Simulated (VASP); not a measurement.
# Sb5Se (F-43m) in VASP: notebook

The runs below take Sb5Se through single point, relaxation of cell and atoms, with PBE.

All numbers are computed with VASP 6.6.1; they aren't measurements. Logs are shortened: lines on timing, memory, paths and dates and some standing lists are left out, and cuts for length are marked.

## Step 1: The cell of the first run

The structure is cubic, space group F-43m (No. 216). Conventional cell: a = 8.780 Å, b = 8.780 Å, c = 8.780 Å, α = 90.00°, β = 90.00°, γ = 90.00°. Sb (site symmetry -43m) has 12 Sb at 3.64 Å and 4 Se at 3.80 Å within 4.8 Å. Sb (site symmetry 3m) has 9 Sb at 3.08 to 3.64 Å and 3 Se at 3.64 Å within 4.1 Å. Within 4.8 Å of Se (site symmetry -43m) lie 16 Sb at 3.64 to 3.80 Å.

The cell was generated, and may not be a known phase.

## Step 2: Single point, PBE

Contents of INCAR:

```
SYSTEM = Sb5Se
  ALGO = Normal
  EDIFF = 1E-7
  ENCUT = 520
  GGA = PE
  ISIF = 2
  ISMEAR = 0
  LASPH = .TRUE.
  LCHARG = .TRUE.
  LELF = .TRUE.
  LREAL = .FALSE.
  LVHAR = .TRUE.
  LWAVE = .FALSE.
  NBANDS = 24
  NELM = 60
  PREC = Accurate
  SIGMA = 0.1
```

Contents of KPOINTS:

```
k-points
0
G
  4 4 4
  0 0 0
```

Contents of POSCAR:

```
Sb5Se
1.0
    0.0000000000      4.3898397573      4.3898397573
    4.3898397573      0.0000000000      4.3898397573
    4.3898397573      4.3898397573      0.0000000000
Sb Se
5 1
Direct
    0.2500000000      0.2500000000      0.2500000000
    0.1224672227      0.6258442591      0.6258442591
    0.6258442591      0.6258442591      0.6258442591
    0.6258442591      0.6258442591      0.1224672227
    0.6258442591      0.1224672227      0.6258442591
    0.0000000000      0.0000000000      0.0000000000
```

Potentials or basis: VASP PAW PBE potentials, release 64 (Sb, Se).

Run with:

```bash
$ cat potpaw_PBE.64/Sb/POTCAR potpaw_PBE.64/Se/POTCAR > POTCAR
$ mpirun -np 1 vasp_std > vasp.out
```

OUTCAR:

```text
SYSTEM = Sb5Se
   EDIFF = 1E-7
   ENCUT = 520
   GGA = PE
   ISIF = 2
   ISMEAR = 0
   LASPH = .TRUE.
   LREAL = .FALSE.
   NELM = 60
   PREC = Accurate

 ion  position               nearest neighbor table
   1  0.250  0.250  0.250-   2 3.64   4 3.64   5 3.64   2 3.64   3 3.64   5 3.64   2 3.64   3 3.64
                             4 3.64   3 3.64   4 3.64   5 3.64
   2  0.122  0.626  0.626-   3 3.08   4 3.08   5 3.08   3 3.13   4 3.13   5 3.13   1 3.64   1 3.64
                             1 3.64
   3  0.626  0.626  0.626-   2 3.08   4 3.08   5 3.08   4 3.13   5 3.13   2 3.13   1 3.64   1 3.64
                             1 3.64
   4  0.626  0.626  0.122-   2 3.08   3 3.08   5 3.08   3 3.13   5 3.13   2 3.13   1 3.64   1 3.64
                             1 3.64
   5  0.626  0.122  0.626-   2 3.08   3 3.08   4 3.08   4 3.13   3 3.13   2 3.13   1 3.64   1 3.64
                             1 3.64
   6  0.000  0.000  0.000-

  LATTYP: Found a face centered cubic cell.
 ALAT       =     8.7796795146

  Lattice vectors:

 A1 = (   0.0000000000,   4.3898397573,   4.3898397573)
 A2 = (   4.3898397573,   0.0000000000,   4.3898397573)
 A3 = (   4.3898397573,   4.3898397573,   0.0000000000)

Analysis of symmetry for initial positions (statically):
=====================================================================
 Subroutine PRICEL returns:
 Original cell was already a primitive cell.

 Routine SETGRP: Setting up the symmetry group for a
 face centered cubic supercell.

 Subroutine GETGRP returns: Found 24 space group operations
 (whereof 24 operations were pure point group operations)
 out of a pool of 48 trial point group operations.

The static configuration has the point symmetry T_d .

Analysis of symmetry for dynamics (positions and initial velocities):
=====================================================================
 Subroutine PRICEL returns:
 Original cell was already a primitive cell.

 Routine SETGRP: Setting up the symmetry group for a
 face centered cubic supercell.

 Subroutine GETGRP returns: Found 24 space group operations
 (whereof 24 operations were pure point group operations)
 out of a pool of 48 trial point group operations.

The dynamic configuration has the point symmetry T_d .

 Subroutine INISYM returns: Found 24 space group operations
 (whereof 24 operations are pure point group operations),
 and found     1 'primitive' translations
[... 86 lines left out ...]
   EDIFF  = 0.1E-06   stopping-criterion for ELM
   LREAL  =      F    real-space projection
   EDIFFG = 0.1E-05   stopping-criterion for IOM
   NSW    =      0    number of steps for IOM
   IBRION =     -1    ionic relax: 0-MD 1-quasi-New 2-CG
   NFREE  =      0    steps in history (QN), initial steepest desc. (CG)
   ISIF   =      2    stress and relaxation
   ISYM   =      2    0-nonsym 1-usesym 2-fastsym
   POTIM  = 0.5000    time-step for ionic-motion
   TEBEG  =    0.0;   TEEND  =   0.0 temperature during run
   PSTRESS=    0.0 pullay stress
   NELECT =      31.0000    total number of electrons
   NUPDOWN=      -1.0000    fix difference up-down
   EMIN   =  10.00;   EMAX   =-10.00  energy-range for DOS
   EFERMI =   0.00;   METHOD = LEGACY
   ISMEAR =     0;   SIGMA  =   0.10  broadening in eV -4-tet -1-fermi 0-gaus
   EFERMI_NEDOS =   21; number of points for ismear=-14 and -15
   IALGO  =     38    algorithm
   IMIX   =      4    mixing-type and parameters
     AMIX     =   0.40;   BMIX     =  1.00
     AMIX_MAG =   1.60;   BMIX_MAG =  1.00
  volume/ion in A,a.u.               =      28.20       190.29
  Fermi-wavevector in a.u.,A,eV,Ry     =   0.929830  1.757123 11.763369  0.864583
  Thomas-Fermi vector in A             =   2.056154
   LORBIT       =      0    0 simple, 1 ext, 2 COOP (PROOUT), +10 PAW based schemes
   GGA     = PE    functional components
   LHFCALC =     F    Hartree Fock is set to
   AEXX    =    0.0000 exact exchange contribution
   IVDW    =     0    specifies the selected vdW correction
   LEPSILON=     F    determine dielectric tensor
   LRPA    =     F    only Hartree local field effects (RPA)
 non-spin polarized calculation
 Gauss-broadening in eV      SIGMA  =   0.10
  energy-cutoff  :      520.00
  volume of cell :      169.19
 maximum number of plane-waves:      4584
 NGX is ok and might be reduce to    48
   NGX = 23   NGY = 23   NGZ = 23

 number of electron      30.9999998 magnetization

 Free energy of the ion-electron system (eV)
  ---------------------------------------------------
  ext. energy  EPLUGINS =         0.00000000
  ---------------------------------------------------
  free energy    TOTEN  =       -21.42358340 eV

  energy without entropy =      -21.37387518  energy(sigma->0) =      -21.39872929

 E-fermi :   6.8873     XC(G=0):  -9.8384

 val. band max:        6.8814729307   @ k =   0.5000   0.2500   0.0000
 cond. band min:       6.8995595135   @ k =   0.5000   0.5000   0.0000
 fundamental gap:      0.0180865828
 Fermi energy:         6.8873083654

 k-point     1 :       0.0000    0.0000    0.0000
  band No.  band energies     occupation
      1      -6.1621      2.00000
      2      -4.4360      2.00000
      3      -1.5409      2.00000
      4      -0.9748      2.00000
      5      -0.9748      2.00000
      6      -0.9748      2.00000
[... 205 lines left out ...]
     23       9.6173      0.00000
     24       9.6412      0.00000

------------------------ aborting loop because EDIFF is reached ----------------------------------------

  FORCE on cell =-STRESS in cart. coord.  units (eV):
  Direction    XX          YY          ZZ          XY          YZ          ZX
  --------------------------------------------------------------------------------------
  -------------------------------------------------------------------------------------
  Total       -0.2186473     -0.2186473     -0.2186473     -0.0000000      0.0000000      0.0000000
  in kB       -2.0705161     -2.0705161     -2.0705161     -0.0000000      0.0000000      0.0000000
  external PRESSURE =      -2.0705161 kB  Pullay stress =       0.0000000 kB

 VOLUME and BASIS-vectors are now :
 -----------------------------------------------------------------------------
  energy-cutoff  :      520.00
  volume of cell :      169.19
      direct lattice vectors                 reciprocal lattice vectors
     0.000000000  4.389839757  4.389839757    -0.113899374  0.113899374  0.113899374
     4.389839757  0.000000000  4.389839757     0.113899374 -0.113899374  0.113899374
     4.389839757  4.389839757  0.000000000     0.113899374  0.113899374 -0.113899374

 POSITION                                       TOTAL-FORCE (eV/Angst)
 -----------------------------------------------------------------------------------
      2.19492      2.19492      2.19492        -0.000000     -0.000000     -0.000000
      5.49471      3.28497      3.28497         0.027563     -0.027563     -0.027563
      5.49471      5.49471      5.49471         0.027563      0.027563      0.027563
      3.28497      3.28497      5.49471        -0.027563     -0.027563      0.027563
      3.28497      5.49471      3.28497        -0.027563      0.027563     -0.027563
      0.00000      0.00000      0.00000        -0.000000     -0.000000     -0.000000
 -----------------------------------------------------------------------------------
    total drift:                               -0.000000     -0.000000     -0.000000

  FREE ENERGIE OF THE ION-ELECTRON SYSTEM (eV)
  ---------------------------------------------------
  free  energy   TOTEN  =       -21.4235833979 eV

  energy  without entropy=      -21.3738751782  energy(sigma->0) =      -21.39872929
```

Run time: 33 s. Hardware: 1 thread of Intel Xeon 8259CL, shared host; peak memory 0.32 GiB.

Results:

```
Free energy            : -21.4236 eV
Pressure               : -0.2 GPa
Largest force          : 0.048 eV/Å
Band gap on the k mesh : zero (an odd number of electrons rules out a gap without spin polarisation)
```

Forces on the atoms (eV/Å):
```
Sb   0.000  0.000  0.000
Sb   0.028 -0.028 -0.028
Sb   0.028  0.028  0.028
Sb  -0.028 -0.028  0.028
Sb  -0.028  0.028 -0.028
Se   0.000  0.000  0.000
```

Caveat: spin-orbit coupling is left out, which moves the levels of the heavy elements.

## Step 3: Single point, PBE

This run uses another cell than the first one, of 31.12 Å³/atom.

Contents of INCAR:

```
SYSTEM = Sb5Se
PREC = Accurate ; ENCUT = 520
EDIFF = 1E-7 ; ISMEAR = 0
SIGMA = 0.1 ; LREAL = .False.
LASPH = .True. ; NELM = 100
ALGO = Normal ; ISIF = 2
LWAVE = .False. ; LCHARG = .True.
GGA = PE ; LELF = .True.
LVHAR = .True. ; NBANDS = 24
```

Contents of KPOINTS:

```
regular mesh
0
Gamma
  4 4 4
  0 0 0
```

Contents of POSCAR:

```
Sb5Se
1.0
    0.0000000000      4.5364456200      4.5364456200
    4.5364456200      0.0000000000      4.5364456200
    4.5364456200      4.5364456200      0.0000000000
Sb Se
5 1
Direct
    0.2500000000      0.2500000000      0.2500000000
    0.1261565700      0.6246144800      0.6246144800
    0.6246144800      0.6246144800      0.6246144800
    0.6246144800      0.6246144800      0.1261565700
    0.6246144800      0.1261565700      0.6246144800
    0.0000000000      0.0000000000      0.0000000000
```

Potentials or basis: VASP PAW PBE potentials, release 64 (Sb, Se).

Run with:

```bash
$ cat potpaw_PBE.64/Sb/POTCAR potpaw_PBE.64/Se/POTCAR > POTCAR
$ mpirun -np 1 vasp_std > vasp.out
```

Run time: 44 s. Hardware: 1 thread of Intel Xeon 8259CL, shared host; peak memory 0.32 GiB.

Results (log left out):

* Free energy: -21.1410 eV
* Pressure: -4.4 GPa
* Largest force: 0.111 eV/Å
* Band gap on the k mesh: zero (an odd number of electrons rules out a gap without spin polarisation)

Forces in eV/Å, atoms in the order of the input:
```
Sb   0.000  0.000  0.000
Sb   0.064 -0.064 -0.064
Sb   0.064  0.064  0.064
Sb  -0.064 -0.064  0.064
Sb  -0.064  0.064 -0.064
Se   0.000  0.000  0.000
```

Levels at points of the mesh, in eV from the Fermi level:
```
           k point  band 14  band 15  band 16  band 17  band 18  band 19
(0.00, 0.00, 0.00)    -1.98    -1.98     0.91     0.91     0.91     3.25
(0.50, 0.00, 0.00)    -0.99    -0.53    -0.13     0.52     0.60     0.60
(0.50, 0.50, 0.00)    -0.87    -0.33    -0.29     0.02     0.02     0.09
```

Caveat: the cell stands under tension; spin-orbit coupling is left out, which moves the levels of the heavy elements.

## Step 4: Relaxation of cell and atoms, PBE

This run uses another cell than the first one, of 31.12 Å³/atom.

Contents of INCAR:

```
  PREC = Accurate
  ENCUT = 600
  EDIFF = 1E-6
  ISMEAR = 0
  SIGMA = 0.1
  LREAL = F
  LASPH = T
  NELM = 60
  ALGO = Normal
  ISIF = 3
  LWAVE = F
  LCHARG = F
  GGA = PE
  IBRION = 2
  NSW = 90
  EDIFFG = -0.04
```

Contents of KPOINTS:

```
Automatic mesh
0
Gamma
  4 4 4
```

POSCAR is that of step 3.

Potentials or basis: VASP PAW PBE potentials, release 64 (Sb, Se).

Run with:

```bash
$ cat potpaw_PBE.64/Sb/POTCAR potpaw_PBE.64/Se/POTCAR > POTCAR
$ mpirun -np 1 vasp_std > vasp.out
```

OUTCAR:

```text
PREC = Accurate
   ENCUT = 600
   EDIFF = 1E-6
   ISMEAR = 0
   LREAL = F
   LASPH = T
   NELM = 60
   ISIF = 3
   GGA = PE
   IBRION = 2
   NSW = 90
   EDIFFG = -0.04

 ion  position               nearest neighbor table
   1  0.250  0.250  0.250-   2 3.76   5 3.76   2 3.76   4 3.76   4 3.76   5 3.76   3 3.76   3 3.76
                             3 3.76   4 3.76   5 3.76   2 3.76
   2  0.126  0.625  0.625-   3 3.20   4 3.20   5 3.20   5 3.22   4 3.22   3 3.22   1 3.76   1 3.76
                             1 3.76
   3  0.625  0.625  0.625-   2 3.20   4 3.20   5 3.20   2 3.22   5 3.22   4 3.22   1 3.76   1 3.76
                             1 3.76
   4  0.625  0.625  0.126-   2 3.20   3 3.20   5 3.20   5 3.22   2 3.22   3 3.22   1 3.76   1 3.76
                             1 3.76
   5  0.625  0.126  0.625-   2 3.20   3 3.20   4 3.20   2 3.22   4 3.22   3 3.22   1 3.76   1 3.76
                             1 3.76
   6  0.000  0.000  0.000-

  LATTYP: Found a face centered cubic cell.
 ALAT       =     9.0728912400

  Lattice vectors:

 A1 = (   0.0000000000,   4.5364456200,   4.5364456200)
 A2 = (   4.5364456200,   0.0000000000,   4.5364456200)
 A3 = (   4.5364456200,   4.5364456200,   0.0000000000)

Analysis of symmetry for initial positions (statically):
=====================================================================
 Subroutine PRICEL returns:
 Original cell was already a primitive cell.

[... 153 lines left out ...]

 number of electron      31.0000000 magnetization

 Free energy of the ion-electron system (eV)
  ---------------------------------------------------
  ext. energy  EPLUGINS =         0.00000000
  ---------------------------------------------------
  free energy    TOTEN  =       -21.14088996 eV

  energy without entropy =      -21.09341713  energy(sigma->0) =      -21.11715354

------------------------ aborting loop because EDIFF is reached ----------------------------------------

  FORCE on cell =-STRESS in cart. coord.  units (eV):
  Direction    XX          YY          ZZ          XY          YZ          ZX
  --------------------------------------------------------------------------------------
  -------------------------------------------------------------------------------------
  Total       -5.1416894     -5.1416894     -5.1416894     -0.0000000      0.0000000      0.0000000
  in kB      -44.1203851    -44.1203851    -44.1203851     -0.0000000      0.0000000      0.0000000
  external PRESSURE =     -44.1203851 kB  Pullay stress =       0.0000000 kB
[... 187 lines left out ...]
--------------------------------------- Ionic step        6  -------------------------------------------

 number of electron      31.0000000 magnetization

 Free energy of the ion-electron system (eV)
  ---------------------------------------------------
  ext. energy  EPLUGINS =         0.00000000
  ---------------------------------------------------
  free energy    TOTEN  =       -21.42479508 eV

  energy without entropy =      -21.37558003  energy(sigma->0) =      -21.40018756

 E-fermi :   6.9258     XC(G=0):  -9.8519

 val. band max:        6.9240392694   @ k =   0.5000   0.5000   0.0000
 cond. band min:       6.9796479646   @ k =  -0.2500   0.2500   0.0000
 fundamental gap:      0.0556086951
 Fermi energy:         6.9257898738

 k-point     1 :       0.0000    0.0000    0.0000
  band No.  band energies     occupation
      1      -6.1469      2.00000
      2      -4.4037      2.00000
      3      -1.5102      2.00000
      4      -0.9375      2.00000
      5      -0.9375      2.00000
      6      -0.9375      2.00000
[... 198 lines left out ...]
  FREE ENERGIE OF THE ION-ELECTRON SYSTEM (eV)
  ---------------------------------------------------
  free  energy   TOTEN  =       -21.4247950844 eV

  energy  without entropy=      -21.3755800257  energy(sigma->0) =      -21.40018756

 reached required accuracy - stopping structural energy minimisation
```

CONTCAR:

```text
Sb5Se
   1.00000000000000
    -0.0000000000000000    4.3852434700883700    4.3852434700883700
     4.3852434700883700    0.0000000000000000    4.3852434700883700
     4.3852434700883700    4.3852434700883700   -0.0000000000000000
  Sb              Se
     5     1
Direct
     0.2500000000000000    0.2500000000000000    0.2500000000000000
     0.1218950104675951    0.6260349998441329    0.6260349998441329
     0.6260349998441329    0.6260349998441329    0.6260349998441329
     0.6260349998441329    0.6260349998441329    0.1218950104675951
     0.6260349998441329    0.1218950104675951    0.6260349998441329
     0.0000000000000000    0.0000000000000000    0.0000000000000000

  0.00000000E+00  0.00000000E+00  0.00000000E+00
  0.00000000E+00  0.00000000E+00  0.00000000E+00
  0.00000000E+00  0.00000000E+00  0.00000000E+00
  0.00000000E+00  0.00000000E+00  0.00000000E+00
  0.00000000E+00  0.00000000E+00  0.00000000E+00
  0.00000000E+00  0.00000000E+00  0.00000000E+00
```

Run time: 2.7 min. Hardware: 1 thread of Intel Xeon 8259CL, shared host; peak memory 0.42 GiB.

What came out:

```
Free energy                           : -21.4248 eV
Relaxed volume                        : 28.11 Å³/atom
Relaxed cell                          : a = 6.202 Å, b = 6.202 Å, c = 6.202 Å, α = 60.00°, β = 60.00°, γ = 60.00°
Space group after relaxing (to 0.1 Å) : F-43m (No. 216)
Energy gained by relaxing             : 47.3 meV/atom
Ionic steps                           : 6
Pressure after relaxing               : 0.0 GPa
Largest force after relaxing          : 0.033 eV/Å
```

Forces on the atoms (eV/Å):
```
Sb   0.000  0.000  0.000
Sb   0.019 -0.019 -0.019
Sb   0.019  0.019  0.019
Sb  -0.019 -0.019  0.019
Sb  -0.019  0.019 -0.019
Se   0.000  0.000  0.000
```

The path:
| step | energy change (eV) | largest force (eV/Å) | pressure (GPa) | volume (Å³) |
| --- | --- | --- | --- | --- |
| 1 | 0.0000 | 0.1110 | -4.41 | 186.71 |
| 2 | -0.2642 | 0.0716 | 1.32 | 164.50 |
| 3 | -0.2795 | 0.0943 | 0.03 | 168.29 |
| 4 | -0.2794 | 0.0958 | -0.08 | 168.65 |
| 5 | -0.2809 | 0.0801 | -0.07 | 168.65 |
| 6 | -0.2839 | 0.0335 | -0.03 | 168.66 |

Final structure:
```cif
data_structure
_symmetry_space_group_name_H-M 'P 1'
_symmetry_Int_Tables_number 1
_cell_length_a 6.2017
_cell_length_b 6.2017
_cell_length_c 6.2017
_cell_angle_alpha 60.000
_cell_angle_beta 60.000
_cell_angle_gamma 60.000
_cell_volume 168.66
loop_
_atom_site_label
_atom_site_type_symbol
_atom_site_fract_x
_atom_site_fract_y
_atom_site_fract_z
_atom_site_occupancy
Sb1 Sb 0.25000 0.25000 0.25000 1
Sb2 Sb 0.12189 0.62604 0.62604 1
Sb3 Sb 0.62604 0.62604 0.62604 1
Sb4 Sb 0.62604 0.62604 0.12189 1
Sb5 Sb 0.62604 0.12189 0.62604 1
Se1 Se 0.00000 0.00000 0.00000 1
```

Caveat: the highest band isn't always empty, so the run may have too few bands; spin-orbit coupling is left out, which moves the levels of the heavy elements.

## Step 5: Overview

| task | cell | cutoff (eV) | gap on the mesh (eV) | pressure (GPa) | largest force (eV/Å) |
| --- | --- | --- | --- | --- | --- |
| single point | a = 6.208 Å, angles 60.0°, 6 atoms, atomic positions A | 520 | none | -0.2 | 0.05 |
| single point | a = 6.416 Å, angles 60.0°, 6 atoms, atomic positions B | 520 | none | -4.4 | 0.11 |
| relaxation of cell and atoms | relaxed from a = 6.416 Å, angles 60.0°, 6 atoms, atomic positions B | 600 | - | 0.0 | 0.03 |

Alike in all rows: level PBE; potentials or basis VASP PAW PBE potentials, release 64 (Sb, Se); no spin polarisation; k mesh 4 × 4 × 4; smearing gaussian 0.1 eV.

Caveats: spin-orbit coupling is left out, which moves the levels of the heavy elements; the cell stands under tension (at least some runs); the highest band isn't always empty, so the run may have too few bands (at least some runs).

Absolute energies hang on the potentials; compare differences alone.

The gap in the log of VASP goes by the Fermi energy; the results here count the filled bands.

Follow-up:

There is a warning in the output of one of the VASP runs behind these results (Sb5Se, PBE, 4×4×4 mesh):

```
Your highest band is occupied at some k-points! Unless you are
performing a calculation for an insulator or semiconductor, without
unoccupied bands, you have included TOO FEW BANDS!! Please increase
the parameter NBANDS in file INCAR to ensure that the highest band
is unoccupied at all k-points. It is always recommended to include
a few unoccupied bands to accelerate the convergence of
molecular-dynamics runs (even for insulators or semiconductors),
since the presence of unoccupied bands improves wavefunction
prediction and helps to suppress 'band-crossings'.
```

With 19 bands the highest one wasn't always empty. A run without an empty band can't tell whether further states should be occupied, and if they should, its results are off.

The run was repeated with this line in the INCAR, and nothing else changed:

```
NBANDS = 27
```

The warning no longer appears.

|  | first run | second run |
| --- | --- | --- |
| energy per atom, σ → 0 (eV) | -3.5667 | -3.5667 |
| relaxed volume per atom (Å³) | 28.11 | 28.11 |
| relaxed length of the first cell vector (Å) | 6.202 | 6.202 |

Here the values hardly move, which could only be known by checking.

Both runs used VASP 6.6.1, the later one in a build with local bug fixes. The second took 162 s on one core of an Intel Xeon 6975P-C, on a shared host.
